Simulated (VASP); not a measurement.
# Ir (P6_3/mmc) in VASP: relaxation of cell and atoms with LDA

Aim: the relaxation of cell and atoms of Ir with LDA.

Everything below comes from runs of VASP 6.6.1. Logs are shortened: lines on timing, memory, paths and dates and some standing lists are left out, and cuts for length are marked.

### Step 1. The cell of the first run

It takes space group P6_3/mmc (No. 194, hexagonal). Conventional cell: a = 2.715 Å, b = 2.715 Å, c = 8.867 Å, α = 90.00°, β = 90.00°, γ = 120.00°. Ir (site symmetry -3m) has 12 Ir at 2.71 Å within 3.6 Å. Within 3.6 Å of Ir (site symmetry -6m2) lie 12 Ir at 2.71 Å.

### Step 2. Relaxation of cell and atoms, LDA

Contents of INCAR:

```
SYSTEM = Ir
PREC = Accurate
ENCUT = 500
EDIFF = 1E-7
ISMEAR = -1
SIGMA = 0.1
LREAL = .FALSE.
LASPH = .TRUE.
NELM = 120
ALGO = Normal
ISIF = 3
LWAVE = .FALSE.
LCHARG = .FALSE.
GGA = CA
IBRION = 2
NSW = 80
EDIFFG = -0.01
GGA_COMPAT = .FALSE.
NELMIN = 4
```

Contents of KPOINTS:

```
regular mesh
0
G
  13 13 4
  0 0 0
```

Contents of POSCAR:

```
Ir
1.0
    2.7148619862      0.0000000000      0.0000000000
   -1.3574309931      2.3511394478      0.0000000000
    0.0000000000      0.0000000000      8.8667392469
Ir
4
Direct
    0.0000000000      0.0000000000      0.0000000000
    0.0000000000      0.0000000000      0.5000000000
    0.3333333333      0.6666666667      0.2500000000
    0.6666666667      0.3333333333      0.7500000000
```

Potentials or basis: VASP PAW LDA potentials, release 64 (Ir).

Run with:

```
cat potpaw_LDA.64/Ir/POTCAR > POTCAR
mpirun -np 1 vasp_std > vasp.out
```

OUTCAR:

```text
SYSTEM = Ir
   PREC = Accurate
   ENCUT = 500
   EDIFF = 1E-7
   ISMEAR = -1
   LREAL = .FALSE.
   LASPH = .TRUE.
   NELM = 120
   ISIF = 3
   GGA = CA
   IBRION = 2
   NSW = 80
   EDIFFG = -0.01
   NELMIN = 4

 ion  position               nearest neighbor table
   1  0.000  0.000  0.000-   3 2.71   4 2.71   3 2.71   4 2.71   4 2.71   3 2.71
   2  0.000  0.000  0.500-   3 2.71   4 2.71   3 2.71   4 2.71   4 2.71   3 2.71
   3  0.333  0.667  0.250-   1 2.71   2 2.71   1 2.71   2 2.71   1 2.71   2 2.71
   4  0.667  0.333  0.750-   1 2.71   2 2.71   1 2.71   2 2.71   1 2.71   2 2.71

  LATTYP: Found a hexagonal cell.
 ALAT       =     2.7148619862
 C/A-ratio  =     3.2660000000

  Lattice vectors:

 A1 = (   2.7148619862,   0.0000000000,   0.0000000000)
 A2 = (  -1.3574309931,   2.3511394478,   0.0000000000)
 A3 = (   0.0000000000,   0.0000000000,   8.8667392469)

Analysis of symmetry for initial positions (statically):
=====================================================================
 Subroutine PRICEL returns:
 Original cell was already a primitive cell.

 Routine SETGRP: Setting up the symmetry group for a
 hexagonal supercell.

 Subroutine GETGRP returns: Found 24 space group operations
 (whereof 12 operations were pure point group operations)
 out of a pool of 24 trial point group operations.

The static configuration has the point symmetry D_3d.
 The point group associated with its full space group is D_6h.

Analysis of symmetry for dynamics (positions and initial velocities):
=====================================================================
 Subroutine PRICEL returns:
 Original cell was already a primitive cell.

 Routine SETGRP: Setting up the symmetry group for a
 hexagonal supercell.

 Subroutine GETGRP returns: Found 24 space group operations
 (whereof 12 operations were pure point group operations)
 out of a pool of 24 trial point group operations.

The dynamic configuration has the point symmetry D_3d.
 The point group associated with its full space group is D_6h.

 Subroutine INISYM returns: Found 24 space group operations
 (whereof 12 operations are pure point group operations),
 and found     1 'primitive' translations

----------------------------------------------------------------------------------------

                                     Primitive cell

  volume of cell :      56.5966

  direct lattice vectors                    reciprocal lattice vectors
     2.714861986  0.000000000  0.000000000     0.368342850  0.212662843  0.000000000
    -1.357430993  2.351139448  0.000000000     0.000000000  0.425325687  0.000000000
     0.000000000  0.000000000  8.866739247     0.000000000  0.000000000  0.112781032

  length of vectors
     2.714861986  2.714861986  8.866739247     0.425325687  0.425325687  0.112781032

  position of ions in fractional coordinates (direct lattice)
     0.000000000  0.000000000  0.000000000
     0.000000000  0.000000000  0.500000000
     0.333333333  0.666666667  0.250000000
     0.666666667  0.333333333  0.750000000

  ion indices of the primitive-cell ions
   primitive index   ion index
                 1           1
                 2           2
                 3           3
                 4           4

----------------------------------------------------------------------------------------

 KPOINTS: regular mesh

Automatic generation of k-mesh.
 Grid dimensions read from file:
 generate k-points for:   13   13    4

 Generating k-lattice:

  Cartesian coordinates                     Fractional coordinates (reciprocal lattice)
     0.028334065  0.016358680  0.000000000     0.076923077  0.000000000  0.000000000
     0.000000000  0.032717361  0.000000000     0.000000000  0.076923077  0.000000000
     0.000000000  0.000000000  0.028195258     0.000000000  0.000000000  0.250000000

  Length of vectors
     0.032717361  0.032717361  0.028195258

  Shift w.r.t. Gamma in fractional coordinates (k-lattice)
     0.000000000  0.000000000  0.000000000

 Subroutine IBZKPT returns following result:
 ===========================================

 Found     63 irreducible k-points:

 Following reciprocal coordinates:
            Coordinates               Weight
  0.000000  0.000000  0.000000      1.000000
  0.076923 -0.000000  0.000000      6.000000
  0.153846  0.000000  0.000000      6.000000
  0.230769 -0.000000  0.000000      6.000000
  0.307692  0.000000  0.000000      6.000000
  0.384615  0.000000  0.000000      6.000000
[... 16 lines left out ...]
  0.076923 -0.000000  0.250000     12.000000
  0.153846  0.000000  0.250000     12.000000
 [... further k-points ...]
   k-points           NKPTS =     63   k-points in BZ     NKDIM =     63   number of bands    NBANDS=     22
   number of dos      NEDOS =    301   number of ions     NIONS =      4
   total plane-waves  NPLWV =  28000
   dimension x,y,z NGX =    20 NGY =   20 NGZ =   70
   dimension x,y,z NGXF=    40 NGYF=   40 NGZF=  140
   ions per type =               4
   NGX,Y,Z   is equivalent  to a cutoff of  12.25, 12.25, 13.12 a.u.
   NGXF,Y,Z  is equivalent  to a cutoff of  24.49, 24.49, 26.25 a.u.
 SYSTEM =  Ir
   PREC   = accura    normal or accurate (medium, high low for compatibility)
   ISTART =      0    job   : 0-new  1-cont  2-samecut
   ICHARG =      2    charge: 1-file 2-atom 10-const
   ISPIN  =      1    spin polarized calculation?
   LNONCOLLINEAR =      F non collinear calculations
   LSORBIT =      F    spin-orbit coupling
   LASPH  =      T    aspherical Exc in radial PAW
   ENCUT  =  500.0 eV  36.75 Ry    6.06 a.u.   4.95  4.95 16.17*2*pi/ulx,y,z
   NELM   =    120;   NELMIN=  4; NELMDL= -5     # of ELM steps
   EDIFF  = 0.1E-06   stopping-criterion for ELM
   LREAL  =      F    real-space projection
   EDIFFG = -.1E-01   stopping-criterion for IOM
   NSW    =     80    number of steps for IOM
   IBRION =      2    ionic relax: 0-MD 1-quasi-New 2-CG
   NFREE  =      1    steps in history (QN), initial steepest desc. (CG)
   ISIF   =      3    stress and relaxation
   ISYM   =      2    0-nonsym 1-usesym 2-fastsym
   POTIM  = 0.5000    time-step for ionic-motion
   TEBEG  =    0.0;   TEEND  =   0.0 temperature during run
   PSTRESS=    0.0 pullay stress
   NELECT =      36.0000    total number of electrons
   NUPDOWN=      -1.0000    fix difference up-down
   EMIN   =  10.00;   EMAX   =-10.00  energy-range for DOS
   EFERMI =   0.00;   METHOD = LEGACY
   ISMEAR =    -1;   SIGMA  =   0.10  broadening in eV -4-tet -1-fermi 0-gaus
   EFERMI_NEDOS =   21; number of points for ismear=-14 and -15
   IALGO  =     38    algorithm
   IMIX   =      4    mixing-type and parameters
     AMIX     =   0.40;   BMIX     =  1.00
     AMIX_MAG =   1.60;   BMIX_MAG =  1.00
  volume/ion in A,a.u.               =      14.15        95.48
  Fermi-wavevector in a.u.,A,eV,Ry     =   1.407923  2.660589 26.970118  1.982248
  Thomas-Fermi vector in A             =   2.530133
   LORBIT       =      0    0 simple, 1 ext, 2 COOP (PROOUT), +10 PAW based schemes
   GGA     = CA    functional components
   LHFCALC =     F    Hartree Fock is set to
   AEXX    =    0.0000 exact exchange contribution
   IVDW    =     0    specifies the selected vdW correction
   LEPSILON=     F    determine dielectric tensor
   LRPA    =     F    only Hartree local field effects (RPA)
 conjugate gradient relaxation of ions
 non-spin polarized calculation
  energy-cutoff  :      500.00
  volume of cell :       56.60
 maximum number of plane-waves:      1473
 NGX is ok and might be reduce to    20
   NGX =  9   NGY =  9   NGZ = 33

--------------------------------------- Ionic step        1  -------------------------------------------

 number of electron      36.0000000 magnetization

 Free energy of the ion-electron system (eV)
  ---------------------------------------------------
  ext. energy  EPLUGINS =         0.00000000
  ---------------------------------------------------
  free energy    TOTEN  =       -41.20752518 eV

  energy without entropy =      -41.07081499  energy(sigma->0) =      -41.13917009

------------------------ aborting loop because EDIFF is reached ----------------------------------------

  FORCE on cell =-STRESS in cart. coord.  units (eV):
  Direction    XX          YY          ZZ          XY          YZ          ZX
  --------------------------------------------------------------------------------------
  -------------------------------------------------------------------------------------
  Total       -1.8244521     -1.8244521     -1.7901000     -0.0000000      0.0000000      0.0000000
  in kB      -51.6479360    -51.6479360    -50.6754721     -0.0000000      0.0000000      0.0000000
  external PRESSURE =     -51.3237814 kB  Pullay stress =       0.0000000 kB
[... 99 lines left out ...]
  energy  without entropy=      -41.0857893873  energy(sigma->0) =      -41.15267828

--------------------------------------- Ionic step        4  -------------------------------------------

 number of electron      36.0000001 magnetization

 Free energy of the ion-electron system (eV)
  ---------------------------------------------------
  ext. energy  EPLUGINS =         0.00000000
  ---------------------------------------------------
  free energy    TOTEN  =       -41.21957454 eV

  energy without entropy =      -41.08586723  energy(sigma->0) =      -41.15272088

 E-fermi :  10.5881     XC(G=0): -14.2145

 val. band max:       10.5710305078   @ k =   0.1538   0.1538   0.0000
 cond. band min:      10.5947408097   @ k =   0.3846   0.2308   0.2500
 fundamental gap:      0.0237103019
 Fermi energy:        10.5881412789

 k-point     1 :       0.0000    0.0000    0.0000
  band No.  band energies     occupation
      1      -0.7052      2.00000
      2       1.5060      2.00000
      3       1.5346      2.00000
      4       2.2839      2.00000
      5       6.0542      2.00000
      6       6.0972      2.00000
[... 574 lines left out ...]
      6       5.5519      2.00000
[... 14 lines left out ...]
     21      10.4530      1.58885
     22      11.2796      0.00199

 [... further k-points ...]

------------------------ aborting loop because EDIFF is reached ----------------------------------------

  FORCE on cell =-STRESS in cart. coord.  units (eV):
  Direction    XX          YY          ZZ          XY          YZ          ZX
  --------------------------------------------------------------------------------------
  -------------------------------------------------------------------------------------
  Total       -0.0178684     -0.0178684      0.0173141      0.0000000      0.0000000      0.0000000
  in kB       -0.5125507     -0.5125507      0.4966518      0.0000000      0.0000000      0.0000000
  external PRESSURE =      -0.1761499 kB  Pullay stress =       0.0000000 kB
[... 19 lines left out ...]
  FREE ENERGIE OF THE ION-ELECTRON SYSTEM (eV)
  ---------------------------------------------------
  free  energy   TOTEN  =       -41.2195745362 eV

  energy  without entropy=      -41.0858672282  energy(sigma->0) =      -41.15272088

 reached required accuracy - stopping structural energy minimisation
```

Wall time 3.6 min (1 thread of AMD EPYC 7R43 (Zen 3), shared host); peak memory 0.16 GiB.

Results:

```
Free energy                            : -41.2196 eV
Relaxed volume                         : 13.96 Å³/atom
Relaxed cell                           : a = 2.703 Å, b = 2.703 Å, c = 8.828 Å, α = 90.00°, β = 90.00°, γ = 120.00°
Space group after relaxing (to 0.05 Å) : P6_3/mmc (No. 194)
Energy gained by relaxing              : 3.0 meV/atom
Ionic steps                            : 4
Pressure after relaxing                : 0.0 GPa
```

Step by step:
| step | energy change (eV) | largest force (eV/Å) | pressure (GPa) | volume (Å³) |
| --- | --- | --- | --- | --- |
| 1 | 0.0000 | 0.0000 | -5.13 | 56.60 |
| 2 | 0.1966 | 0.0000 | 24.41 | 52.96 |
| 3 | -0.0120 | 0.0000 | -0.14 | 55.87 |
| 4 | -0.0120 | 0.0000 | -0.02 | 55.85 |

Final structure:
```
Ir
1.0
     2.70287    0.00000    0.00000
    -1.35144    2.34076    0.00000
     0.00000    0.00000    8.82831
Ir
4
Direct
  0.00000 0.00000 0.00000
  0.00000 0.00000 0.50000
  0.33333 0.66667 0.25000
  0.66667 0.33333 0.75000
```

Caveat: the bands computed are all filled at some k points, so no gap is given; spin-orbit coupling is left out, which moves the levels of the heavy elements.

Checking the settings:

There is a warning in the output of the VASP run above:

```
Your highest band is occupied at some k-points! Unless you are
performing a calculation for an insulator or semiconductor, without
unoccupied bands, you have included TOO FEW BANDS!! Please increase
the parameter NBANDS in file INCAR to ensure that the highest band
is unoccupied at all k-points. It is always recommended to include
a few unoccupied bands to accelerate the convergence of
molecular-dynamics runs (even for insulators or semiconductors),
since the presence of unoccupied bands improves wavefunction
prediction and helps to suppress 'band-crossings'.
```

With 22 bands the highest one wasn't always empty. A run without an empty band can't tell whether further states should be occupied, and if they should, its results are off.

So the calculation was run again with this line in the INCAR, and nothing else changed:

```
NBANDS = 31
```

The warning no longer appears.

|  | first run | second run |
| --- | --- | --- |
| energy per atom, σ → 0 (eV) | -10.2882 | -10.2882 |
| relaxed volume per atom (Å³) | 13.96 | 13.96 |
| relaxed length of the first cell vector (Å) | 2.703 | 2.703 |
| relaxed length of the third cell vector (Å) | 8.828 | 8.828 |

Here the values hardly move, which could only be known by checking.

Both runs used VASP 6.6.1, the later one in a build with local bug fixes. The second took 198 s on one core of an Intel Xeon Platinum 8259CL, on a shared host.
